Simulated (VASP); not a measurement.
LiSe4:

```
Li Se
1.0
     5.37752    0.00000    0.00000
     0.00000    5.37752    0.00000
     0.00000    0.00000    2.67302
Li Se
1 4
Cartesian
  2.6888 2.6888 1.3365
  1.3444 4.0331 0.0000
  1.3444 1.3444 0.0000
  4.0331 4.0331 0.0000
  4.0331 1.3444 0.0000
```

* Program: VASP 6.6.1
* Task: relaxation of cell and atoms
* Functional: PBE
* Dispersion: D3(BJ)
* Potentials or basis: VASP PAW PBE potentials, release 64 (Li_sv, Se)
* Cutoff: 600 eV
* k mesh: 4 × 4 × 6
* Occupations: gaussian, width 0.1 eV
* Spin: no spin polarisation

At the start: pressure 30.5 GPa; volume 15.46 Å³/atom.

Problem. Where does the relaxation end?

Solution. Over 22 steps the energy falls by 554.0 meV/atom and the volume is 21.74 Å³/atom (+40.6 %); space group P4/mmm (No. 123, to 0.1 Å) before and after.

The path:
```
step  energy change (eV)  largest force (eV/Å)  pressure (GPa)  volume (Å³)
   1              0.0000                1.4184           30.46        77.30
   2             -1.7109                0.1636           -6.71       114.93
   3             -1.9957                0.3016           -0.76       101.12
   4             -1.9960                0.2915           -1.13       101.72
   5             -2.1324                0.1269           -0.43       100.79
   6             -2.4535                0.6699            4.96        97.30
   7             -2.3558                1.0826            8.90        95.61
   8             -2.4554                0.7670            5.73        96.93
   9             -2.5031                0.8412            5.77        97.73
  10             -2.5384                0.8180            5.91        98.90
  11             -2.5089                0.9689            6.66       101.09
  12             -2.5465                0.8244            6.07        99.69
  13             -2.6338                0.6628            4.21       101.89
  14             -2.7454                0.3161           -0.04       108.12
  15             -2.7474                0.2767           -0.54       109.02
  16             -2.7474                0.2685           -0.65       109.21
  17             -2.7544                0.2306           -0.53       109.10
  18             -2.7676                0.1120           -0.14       108.78
  19             -2.7561                0.1460            0.88       108.10
  20             -2.7696                0.0456            0.11       108.59
  21             -2.7696                0.0409            0.12       108.58
  22             -2.7702                0.0270            0.00       108.71
```

Final structure:
```yaml
crystal:
  lattice:
    - [5.40715, 0.00000, 0.00000]
    - [0.00000, 5.40715, 0.00000]
    - [0.00000, 0.00000, 3.71823]
  atoms:
    - { symbol: Li, position: [0.50000, 0.50000, 0.50000] }
    - { symbol: Se, position: [0.24243, 0.75757, 0.00000] }
    - { symbol: Se, position: [0.24243, 0.24243, 0.00000] }
    - { symbol: Se, position: [0.75757, 0.75757, 0.00000] }
    - { symbol: Se, position: [0.75757, 0.24243, 0.00000] }
```

Caveat: the k points lie up to 0.29 Å⁻¹ apart in the final cell; the cutoff is under 1.25 times the usual one of these potentials, so pressure, stress and relaxed cells hold a basis-set (Pulay) error; the volume moved by over 15 % at a fixed basis, so the end points are rough; the highest band isn't always empty, so the run may have too few bands.

The PBE+D3(BJ) cell relaxation behind this (5 atoms in its input) took 23 min (wall time) on one MPI rank of Intel Xeon Platinum 8259CL (Skylake/Cascade Lake). Command: `mpirun -np 1 vasp_std > vasp.out`. The host was shared with other jobs, which can slow a run.

Follow-up:

The output of the VASP run above holds a warning:

```
Your highest band is occupied at some k-points! Unless you are
performing a calculation for an insulator or semiconductor, without
unoccupied bands, you have included TOO FEW BANDS!! Please increase
the parameter NBANDS in file INCAR to ensure that the highest band
is unoccupied at all k-points. It is always recommended to include
a few unoccupied bands to accelerate the convergence of
molecular-dynamics runs (even for insulators or semiconductors),
since the presence of unoccupied bands improves wavefunction
prediction and helps to suppress 'band-crossings'.
```

With 17 bands the highest one wasn't always empty. A run without an empty band can't tell whether further states should be occupied, and if they should, its results are off.

So the calculation was run again with this line in the INCAR, all else as before:

```
NBANDS = 24
```

The warning no longer appears.

|  | first run | second run |
| --- | --- | --- |
| relaxed volume per atom (Å³) | 21.74 | 21.74 |
| relaxed length of the first cell vector (Å) | 5.407 | 5.407 |
| relaxed length of the third cell vector (Å) | 3.718 | 3.718 |

Here the values hardly move, which could only be known by checking.

Both runs used VASP 6.6.1, the later one in a build with local bug fixes. The second took 17 min on one core of an Intel Xeon Platinum 8375C, on a shared host.
